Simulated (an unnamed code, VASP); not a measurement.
# TeWSe in two plane-wave programs, part 3 of 3

One calculation is typed for both programs; each brings its own data sets. How far apart do they land? The cell is taken from a series of runs on this material, whose earlier steps may have relaxed, scaled, displaced or heated it; both programs get it as it stands.

VASP 6.6.1 and the unnamed code.

So far: The structure; the unnamed code: zone-centre phonons, PBEsol, pair 1; VASP: zone-centre phonons, PBEsol, pair 1; Side by side; What the set-up changes.

### Step 6. VASP: zone-centre phonons, PBEsol, pair 2

Level of this step: PBEsol, no spin polarisation; plane waves and PAW (W, Se, Te) (VASP).

Second derivatives magnify differences that forces hide, and they need a tight electronic threshold.

The input, INCAR:

```
SYSTEM = TeWSe
PREC = Accurate
ENCUT = 600
EDIFF = 1E-08
NELM = 120
ISMEAR = 0
SIGMA = 0.01
LREAL = .FALSE.
ALGO = Normal
GGA = PS
NBANDS = 15
LASPH = .TRUE.
LORBIT = 11
LWAVE = .FALSE.
LCHARG = .FALSE.
ISIF = 2
LDIPOL = .TRUE.
IDIPOL = 3
DIPOL = 0.5 0.5 0.328
LVHAR = .TRUE.
IBRION = 8
GGA_COMPAT = .FALSE.
EFERMI = MIDGAP
NELMDL = -8
KPAR = 2
```

The input, POSCAR:

```
TeWSe
1.0
    3.5165832397      0.0000000000      0.0000000000
   -1.7582916198      2.9283177116      0.0000000000
    0.0000000000      0.0000000000     30.4000000000
W Se Te
1 1 1
Direct
    0.3312740862      0.6625481723      0.3305542374
    0.6677312453      0.3354624905      0.3829659444
    0.6676613352      0.3353226703      0.2700324498
```

The input, KPOINTS:

```
Automatic mesh
0
Gamma
9 9 1
0 0 0
```

Potentials, in the order of the species: W, Se and Te (PBE family, release 64).

The run is started by

```console
mpirun -np 2 vasp_std
```

Numbers of over 12 decimals in the logs are rounded to 6 here.

Log:

```text
[banner, memory and clock lines left out]
running    2 mpi-ranks, on    1 nodes
[...]
[... a notice as in an earlier step ...]

 LDA part: xc-table for (Slater+PW92), standard interpolation
 POSCAR, INCAR and KPOINTS ok, starting setup
[...]
entering main loop
       N       E                     dE             d eps       ncg     rms          rms(c)
DAV:   1     0.130641636725E+03    0.13064E+03   -0.56331E+03   750   0.913E+02
DAV:   2    -0.693981594539E+01   -0.13758E+03   -0.12893E+03  1304   0.152E+02
DAV:   3    -0.226211284523E+02   -0.15681E+02   -0.15447E+02  1072   0.638E+01
DAV:   4    -0.230035790049E+02   -0.38245E+00   -0.38019E+00   968   0.128E+01
[...]
DAV:  30    -0.220579133663E+02   -0.37885E-07    0.50390E-10   809   0.604E-05    0.536E-05
DAV:  31    -0.220579134005E+02   -0.34163E-07    0.39593E-10   753   0.708E-05    0.239E-05
DAV:  32    -0.220579134082E+02   -0.76777E-08    0.67562E-10   767   0.501E-05
   1 F= -.22057913E+02 E0= -.22057913E+02  d E =0.000000E+00
[...]
RMM:  11    -0.359267955260E-01    0.32962E-07    0.37568E-09  1346   0.203E-05    0.698E-06
RMM:  12    -0.359267817969E-01    0.13729E-07    0.36820E-09  1311   0.167E-05    0.193E-06
RMM:  13    -0.359267838806E-01   -0.20837E-08   -0.26313E-10  1191   0.149E-05    0.514E-07
 first order change of Fermi-energy   0.11819E-02
 force on displaced ion       3 direction 2 :  -0.000  -7.384   0.425
 Linear response progress:
  Degree of freedom:   9/  9
       N       E                     dE             d eps       ncg     rms          rms(c)
RMM:   1    -0.102033677476E+00   -0.10203E+00    0.29695E-02  2108   0.149E+00
RMM:   2    -0.859600380465E-01    0.16074E-01   -0.86340E-03  1294   0.537E-01    0.282E-01
RMM:   3    -0.812597598123E-01    0.47003E-02   -0.15188E-02  1370   0.401E-01    0.199E-01
RMM:   4    -0.803532351288E-01    0.90652E-03   -0.80649E-04  1224   0.131E-01    0.138E-01
[...]
RMM:  25    -0.807731749414E-01   -0.29996E-07    0.11925E-08  1164   0.171E-05    0.319E-07
RMM:  26    -0.807731861641E-01   -0.11223E-07    0.11728E-08  1113   0.168E-05    0.200E-07
RMM:  27    -0.807731935992E-01   -0.74351E-08    0.11400E-08  1067   0.168E-05    0.138E-07
 first order change of Fermi-energy  -0.16361E+01
 force on displaced ion       3 direction 3 :   0.000   0.422 -15.464
 Linear response finished
```

OUTCAR, selected parts (step 6):

```text
  Total       -2.5680599     -0.6370409     -0.1330636     -0.0000000      0.0019206      0.0000000
  in kB      -13.1432584     -3.2603577     -0.6810160     -0.0000000      0.0098297      0.0000000
  external PRESSURE =      -5.6948774 kB  Pullay stress =       0.0000000 kB

 POSITION                                       TOTAL-FORCE (eV/Angst)
 -----------------------------------------------------------------------------------
      0.00000      1.94015     10.04885         0.000000      0.001645     -0.014603
      1.75829      0.98234     11.64216        -0.000000     -0.000279     -0.029602
      1.75829      0.98193      8.20899        -0.000000     -0.001367      0.044205
 -----------------------------------------------------------------------------------
    total drift:                               -0.000000      0.000270     -0.000107

[... 2 further parts left out ...]
```

### Step 7. The unnamed code: zone-centre phonons, PBEsol, pair 2

The same cell, functional and mesh now go to the unnamed code, which takes its cutoff from its data sets.

The cell is taken from a series of runs on this material, whose earlier steps may have relaxed, scaled, displaced or heated it; both programs get it as it stands.

The input, input.yaml:

```yaml
crystal:
  lattice:
    - [3.5165832397, 0.0, 0.0]
    - [-1.7582916198, 2.9283177116, 0.0]
    - [0.0, 0.0, 30.4]
  atoms:
    - { symbol: W, position: [0.3312740862, 0.6625481723, 0.3305542374] }
    - { symbol: Se, position: [0.6677312453, 0.3354624905, 0.3829659444] }
    - { symbol: Te, position: [0.6676613352, 0.3353226703, 0.2700324498] }
  periodic: [true, true, false]
kpoints:
  mp_grid: { grid: [9, 9, 1] }
hamiltonian:
  xc: pbesol
  pseudopotentials: { kind: paw, paw: { folder: soft_1 }, xc_functional: pbe }
scf:
  occupations: { method: fixed }
output:
  eigenvalues: true
phonons:
  method: dfpt
```

The run is started by

```console
dft run input.yaml --threads 4 --pin off --max-ram 16384MiB --backend cpu --events-out ev --progress --plain --runs-dir out
```

Log:

```text
zone centre: on kpoints.mp_grid the ground state, and the responses unless they are solved on pairs of k-points, stand on 25 of the mesh's 81 k-points, reduced under 2 symmetry operations, with k and −k counted as one. Each operation leaves every solved displacement unchanged or reverses it
[...]
Crystal: 3 atoms, lattice volume = 313.049 Å³
[...]
k-point 24: bands = [... 19 lower, -8.1488, -7.7388, -6.5502, -5.4347, -3.3345, -3.0886, -2.2150, -0.9813, ... 1 higher]
  ° read free of the cell's end (the report's vacuum.weakly_bound_levels)
[...]
ASR residual: 1.500e-4 → 0.000e0 eV/Å²; symmetrization residual: 8.484e-5 eV/Å²
  ASR residual per site (eV/Å²): 1.18e-4 9.40e-5 1.50e-4
  Γ frequencies (cm⁻¹): 0.00 0.00 0.00 138.13 139.75 201.83 219.29 225.11 277.43
[...]
[key lines of the parts left out:]
SCF converged after 14 iterations
Free energy (F): -22584.226941 eV
Fermi energy:    -5.058310 eV
```

It took 74 s on 4 threads of Arm Neoverse V1, shared host; peak memory 1.2 GiB.

### Step 8. Side by side

What differs besides the data sets and the points named for the pairs above, as far as they apply: the data sets hold 46 valence electrons in the unnamed code (on its PAW soft_1 files) and 18 in VASP. Total energies have different zeros and are not compared.

Both answers:

```tsv
quantity	unnamed code	VASP	difference
frequency 1 of the sorted lists (cm⁻¹)	0.0	-23.0	+23.0
```

That frequency is where the two lists differ most. Here are all the zone-centre modes by rising frequency (cm⁻¹; imaginary ones negative). Three are rigid translations and should lie at zero:

```tsv
program	modes
unnamed code	0.0, 0.0, 0.0, 138.1, 139.8, 201.8, 219.3, 225.1, 277.4
VASP	-23.0, 0.0, 0.0, 138.1, 139.7, 202.4, 219.4, 225.3, 286.1
```

Not compared: the zone-centre modes one by one (VASP has an acoustic mode far from zero). Where the cell holds vacuum, a pressure given here is an average over it and none of the material.

### Step 9. Summary of results

| Quantity | Value |
| --- | --- |
| difference in frequency 1 of the sorted lists (zone-centre phonons, PBEsol, pair 1) | 23 cm⁻¹ |
| difference in frequency 1 of the sorted lists (zone-centre phonons, PBEsol, pair 2) | 23 cm⁻¹ |

In words: The difference in frequency 1 of the sorted lists is 23 cm⁻¹ (zone-centre phonons, PBEsol, pair 1). The data sets hold unlike numbers of valence electrons (46 in the unnamed code and 18 in VASP), so part of the differences may come from the potentials. Zone-centre phonons, PBEsol, pair 1, VASP with the data sets W_sv, Se and Te_sv_GW: the difference in frequency 1 of the sorted lists goes from 23 to 274 cm⁻¹. What causes the difference of the zone-centre phonons, PBEsol, pair 2 pair stays open here. How closely two codes agree says nothing of how well the functional describes the real material.

### Going back: the dipole correction in a response run

Step 3, named below, is in an earlier part.

The input of VASP's phonon run in step 6 combines linear response (IBRION = 8) with the dipole correction (LDIPOL). VASP doesn't warn of that, but in this version the combination can spoil the modes that move atoms along the normal. The modes show it: a free slab can be moved in any direction at no cost, so three of them must be zero, yet only two lie within 10 cm⁻¹ of zero.

The rerun leaves the dipole correction out. Changes to INCAR:

```diff
-LDIPOL = .TRUE.
-IDIPOL = 3
-DIPOL = 0.5 0.5 0.328
-LVHAR = .TRUE.
-KPAR = 2
+KPAR = 8
```

KPAR shares the k points among the ranks. The runs side by side:

| run | LDIPOL |
| --- | --- |
| first run | on |
| rerun | off |
| finite displacements | on |

The modes in cm⁻¹, with imaginary ones negative and each column sorted, so that a row need not be the same vibration throughout:

| no. | first run | rerun | finite displacements | unnamed code, unchanged |
| --- | --- | --- | --- | --- |
| 1 | -23.0 | 0.0 | 0.0 | 0.0 |
| 2 | 0.0 | 0.0 | 0.0 | 0.0 |
| 3 | 0.0 | 0.0 | 0.0 | 0.0 |
| 4 | 138.1 | 138.1 | 138.1 | 138.1 |
| 5 | 139.7 | 139.7 | 139.6 | 139.8 |
| 6 | 202.4 | 203.0 | 203.0 | 201.8 |
| 7 | 219.4 | 219.5 | 219.4 | 219.3 |
| 8 | 225.3 | 225.3 | 225.2 | 225.1 |
| 9 | 286.1 | 277.9 | 277.9 | 277.4 |

Finite displacements (IBRION = 6) are an independent check, and do work with the dipole correction. Row by row, the rerun and that check differ by at most 0.1 cm⁻¹. The first run was on 2 MPI ranks of Intel Xeon 6975P-C (Granite Rapids), shared host. The new runs used another build of VASP 6.6.1, on 8 MPI ranks of AMD EPYC (Zen 3) in a virtual machine, shared host.

The same test was made on these other runs of the study (modes are numbered from the lowest):

| run | quantity | first | rerun |
| --- | --- | --- | --- |
| PBEsol phonon run, W + Se + Te, first cell vector 3.449 Å (step 3) | mode 1 (cm⁻¹) | -22.9 | 0.0 |
|  | mode 9 (cm⁻¹) | 286.1 | 277.9 |
| PBEsol phonon run, W_sv + Se + Te_sv_GW, first cell vector 3.449 Å | mode 1 (cm⁻¹) | -273.7 | -1.8 |
|  | mode 9 (cm⁻¹) | 467.9 | 278.2 |

The run with the data sets W_sv, Se and Te_sv_GW had the dipole correction on too, so the difference in frequency given for it above doesn't measure what the data sets change. Row by row, its rerun and the unnamed code differ by at most 3.0 cm⁻¹.

Row by row, the first run and the rerun differ most at no. 1 (-23.0 against 0.0 cm⁻¹) and no. 9 (286.1 against 277.9 cm⁻¹). Row by row, the rerun and the unnamed code differ by at most 1.2 cm⁻¹. These values supersede the first ones. Other numbers and conclusions that rest on the first run may be off too.

[Lines on the potential files, build, host, timing and source positions are cut from VASP's logs without a mark.]

[Logs are printed without paths, hosts, clocks, repeated set-up lines and the standing remarks that a program may print on its own settings, such as how far it seeks lower states.]

[Hosts, paths, dates, database ids (printed as entryN), source tags and the programs' standing remarks are cut or masked in the printed files.]

[VASP runs that did not converge can be left out without a line of their own.]
